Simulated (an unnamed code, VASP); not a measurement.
## HfO2: VASP beside the unnamed code

Wanted: the spread between two codes on one cell, functional and k mesh. The cell is taken from a series of runs on this material, whose earlier steps may have relaxed, scaled, displaced or heated it; both programs get it as it stands.

Method: plane waves, with VASP 6.6.1 beside it; PBE, in the unnamed code.

**1. Starting point**

The cell holds 3 atoms: 1 Hf and 2 O. Its edges and angles: a = 3.243 Å, b = 3.150 Å, c = 28.700 Å, α = 90.0°, β = 90.0°, γ = 121.0°. Vacuum lies along c.

**2. The unnamed code: zone-centre phonons, PBE, pair 1**

The unnamed code runs on its PAW soft_1 files.

Second derivatives magnify differences that forces hide, and they need a tight electronic threshold.

Input file input.yaml:

```yaml
crystal:
  lattice:
    - [3.2428708921, 0.0, 0.0]
    - [-1.621435446, 2.7003928594, 0.0]
    - [0.0, 0.0, 28.7]
  atoms:
    - { symbol: Hf, position: [0.3331047383, 0.6662094766, 0.3484320557] }
    - { symbol: O, position: [0.6667809641, 0.3335619283, 0.3887488774] }
    - { symbol: O, position: [0.6667809641, 0.3335619283, 0.3081152341] }
  periodic: [true, true, false]
kpoints:
  mp_grid: { grid: [12, 12, 1] }
hamiltonian:
  xc: pbe
  pseudopotentials: { kind: paw, paw: { folder: soft_1 } }
scf:
  occupations: { method: fixed }
output:
  eigenvalues: true
phonons:
  method: dfpt
```

Launch:

```console
$ dft run input.yaml --threads 4 --pin off --max-ram 16384MiB --backend cpu --events-out ev --progress --plain --runs-dir out
```

Numbers of over 12 decimals in the logs are rounded to 6 here.

The program printed:

```text
Warning: crystal.symmetry: narrowed to the stabiliser of the run's FFT grids — unitary ops 4 → 2. A phonons.method: dfpt run fills in the rows of the dynamical matrix that it does not solve by its symmetry operations, which is exact only for operations that map its FFT grids onto themselves: filled in by any other, the frequencies could depend on the order in which like atoms are typed, or, by more than the grids' own error, on where the crystal sits among the grids' points. Excluded: 2 operations. The run can therefore solve more perturbations, solve them on more k-points, or both, and cost more. [rest of the remark cut]
Engine: dft, aarch64-unknown-linux-gnu
Pseudopotentials: kind: paw
Pseudopotential: Hf, paw, valence charge 26, recommended cutoff 420 eV (normal), soft_1/Hf.paw
Pseudopotential: O, paw, valence charge 6, recommended cutoff 420 eV (normal), soft_1/O.paw
Functional definition: PBE
  parameter kappa = 0.804
  parameter beta = 0.066725
  exchange = pbe_x(kappa = kappa, mu = beta*pi^2/3)
  correlation = pbe_c(beta = beta)
Crystal: 3 atoms, lattice volume = 251.327 Å³
Basis set: ecut = 420 eV, 4939 PW (Γ), exchange–correlation on 48×48×384 points (8 copies of the dense FFT grid, shifted against one another)
Bands: 23, of which v1, the nominal top of the filled ones, is band 19 counted from 1 (18 counted from 0)
Symmetry: 4 space group operations
k-points: 43 of 144 (irreducible under 2 space group operations, time reversal used)
Non-local potential: Hf, projectors of the file, l = 0: 3, l = 1: 2, l = 2: 2, l = 3: 3
Non-local potential: O, projectors of the file, l = 0: 2, l = 1: 2, l = 2: 1
PAW form: soft (Blöchl's): semilocal exchange-correlation on the pseudo side does not see the compensation charge
PAW one-centre angular grid: Hf, 590 points (default); XC on 64 Gauss nodes
PAW one-centre angular grid: O, 110 points (default); XC on 64 Gauss nodes
Initial density: superposition of atomic densities (neutral atoms: chi_scale 0, normalization atom)
Initial wavefunctions: pseudopotential atomic-orbital guess
Functional: x = pbe(κ = 0.804, μ = 0.219515), c = pbe(β = 0.066725)
SCF iter   1: F=—  HF=-16864.350478 eV  |F-HF|=—  |Δ(HF+E_count)|=         —  Δρ=7.46e-2  dr2=1.65e1  ethr=3.10e-3  ⟨swp⟩=6.9  Hψ=5206  notcnv=0  defer=77
preconditioner: auto → Resta (q_TF=auto, 1.991 Å⁻¹)  ε∞=1.6  [insulator: Δε(μ)=5.408 eV  Ē_g=17.566 eV  n_scr=18 (ndim 8)  ℏωp=14.1 eV  f_vac=0.806  ε∞_Penn≈1.6  vacuum switching on, ρ_ref=2.2e-2 e/Å³]
SCF iter   2: F=—  HF=-16861.587450 eV  |F-HF|=—  |Δ(HF+E_count)|=    2.76e0  Δρ=6.00e-2  dr2=6.95e0  ethr=3.10e-3  ⟨swp⟩=5.3  Hψ=3690  notcnv=0  defer=68
SCF iter   3: F=—  HF=-16860.209480 eV  |F-HF|=—  |Δ(HF+E_count)|=    1.38e0  Δρ=1.23e-2  dr2=3.56e-1  ethr=3.10e-3  ⟨swp⟩=4.2  Hψ=2853  notcnv=0  defer=75
SCF iter   4: F=—  HF=-16860.182765 eV  |F-HF|=—  |Δ(HF+E_count)|=   2.67e-2  Δρ=5.74e-3  dr2=1.20e-1  ethr=9.36e-4  ⟨swp⟩=4.1  Hψ=2845  notcnv=0  defer=84
SCF iter   5: F=—  HF=-16860.148806 eV  |F-HF|=—  |Δ(HF+E_count)|=   3.40e-2  Δρ=2.49e-3  dr2=2.71e-2  ethr=3.17e-4  ⟨swp⟩=3.0  Hψ=2147  notcnv=0  defer=86
SCF iter   6: F=—  HF=-16860.142779 eV  |F-HF|=—  |Δ(HF+E_count)|=   6.03e-3  Δρ=4.68e-4  dr2=7.33e-4  ethr=7.14e-5  ⟨swp⟩=3.3  Hψ=1906  notcnv=0  defer=86
SCF iter   7: F=—  HF=-16860.142623 eV  |F-HF|=—  |Δ(HF+E_count)|=   1.55e-4  Δρ=1.88e-4  dr2=1.03e-4  ethr=1.93e-6  ⟨swp⟩=3.3  Hψ=2330  notcnv=0  defer=86
SCF iter   8: F=—  HF=-16860.142618 eV  |F-HF|=—  |Δ(HF+E_count)|=   5.85e-6  Δρ=1.95e-5  dr2=4.34e-7  ethr=2.72e-7  ⟨swp⟩=3.5  Hψ=2090  notcnv=0  defer=86
SCF iter   9: F=—  HF=-16860.142612 eV  |F-HF|=—  |Δ(HF+E_count)|=   5.18e-6  Δρ=4.92e-6  dr2=7.83e-8  ethr=1.14e-9  ⟨swp⟩=4.2  Hψ=3037  notcnv=0  defer=86
SCF iter  10: F=—  HF=-16860.142612 eV  |F-HF|=—  |Δ(HF+E_count)|=   2.01e-8  Δρ=1.29e-6  dr2=4.64e-9  ethr=2.06e-10  ⟨swp⟩=3.2  Hψ=2169  notcnv=0  defer=85
SCF iter  11: F=—  HF=-16860.142612 eV  |F-HF|=—  |Δ(HF+E_count)|=   1.35e-9  Δρ=1.86e-7  dr2=1.18e-10  ethr=1.22e-11  ⟨swp⟩=3.8  Hψ=2434  notcnv=0  defer=85
SCF iter  12: F=-16860.142612 eV  HF=-16860.142612 eV  |F-HF|=5.09e-11  |Δ(HF+E_count)|=  4.37e-11  Δρ=4.80e-8  dr2=6.09e-12  ethr=1.00e-12  ⟨swp⟩=18.6  Hψ=9754  notcnv=0
SCF 1 converged in 12 iterations: F = -16860.142612 eV  dr2 = 6.09e-12
  greatest PAW one-centre occupation: 0.999 electrons in one spin orbital (limit 2), on the Hf atom at site 0 (counted from 0), in its partial waves of l = 0
DFPT response loops at Γ: preconditioner auto → none (the input reference at scf.mixing.eps_inf says where Resta's filter doesn't serve); β = 0.50; Broyden in place of MSR1
SCF converged after 12 iterations
Free energy (F): -16860.142612 eV
Harris-Foulkes:  -16860.142612 eV  (|F-HF|=5.09e-11)
Internal energy: -16860.142612 eV  (E = F + TS)
E sigma→0 (E₀):  -16860.142612 eV
Fermi energy:    -7.949955 eV
--- Per-component energies (eV) ---
  E_band       = -859.587391
  E_kinetic    = 738.454850
  E_local      = -100558.672709  (includes V_loc(G=0)·N_el)
  E_nonlocal   = 166.691619
  E_hartree    = 49687.854416
  E_xc         = -408.225056
  E_vxc        = -435.471429  (∫ρ·V_xc dr)
  E_paw        = -8023.007017  (= ΣΔE_a)
  E_vpaw       = -146.299989  (= ΣTr[D̂ρ^β])
  E_aug_tail   = 0.001641  (compensation charges beyond the density's cutoff)
  E_ewald      = 41536.759644
  E_smearing   = -0.000000  (= −TS)
  E_closure    = 0.000000  (closes the sum)
  Σ components = -16860.142612   (vs F -16860.142612, Δ=0.00e0)
--- Band table (eV; the first three rows and the last of 43) ---
  k-point 0: bands = [... 15 lower, -11.0124, -9.8063, -9.7634, -8.1318, -4.6373, -3.0321, -2.3364, -1.8336]
  k-point 1: bands = [... 15 lower, -11.2017, -9.9015, -9.8522, -8.0821, -4.4439, -3.1706, -2.2998, -1.8369]
  k-point 2: bands = [... 15 lower, -10.9227, -10.1461, -10.0737, -8.0009, -4.6790, -2.6074, -2.1974, -2.1735]
  k-point 42: bands = [... 15 lower, -11.0100, -10.1712, -9.6948, -8.0732, -6.0323, -2.7894, -1.3760, -0.5125]
--- Phonons (Γ-DFPT): 9 representative perturbations + reference, on 43 of 144 k-points (Σ response iterations 43) ---
  ASR residual: 8.184e-5 → 0.000e0 eV/Å²; symmetrization residual: 4.575e-6 eV/Å²
  The last average, over the group as it would stand without the narrowing to the FFT grids, took up to 4.556e-6 eV/Å² of the zone centre's force constants
  ASR residual per site (eV/Å²): 1.18e-5 6.37e-5 8.18e-5
  Γ frequencies (cm⁻¹): -239.23 -231.35 0.00 0.00 0.00 327.29 339.10 513.91 679.26
  non-analytic LO–TO correction: not included (Born effective charges unavailable; polar crystals: no LO–TO splitting at Γ)
```

The job ended after 67 s (4 threads of Arm Neoverse V2, shared host; peak memory 1.2 GiB).

(Part 1 of 3 ends here.)

[Lines on the potential files, build, host, timing and source positions are cut from VASP's logs without a mark.]

[Logs are printed without paths, hosts, clocks, repeated set-up lines and the standing remarks that a program may print on its own settings, such as how far it seeks lower states.]

[Hosts, paths, dates, database ids (printed as entryN), source tags and the programs' standing remarks are cut or masked in the printed files.]

[VASP runs that did not converge can be left out without a line of their own.]
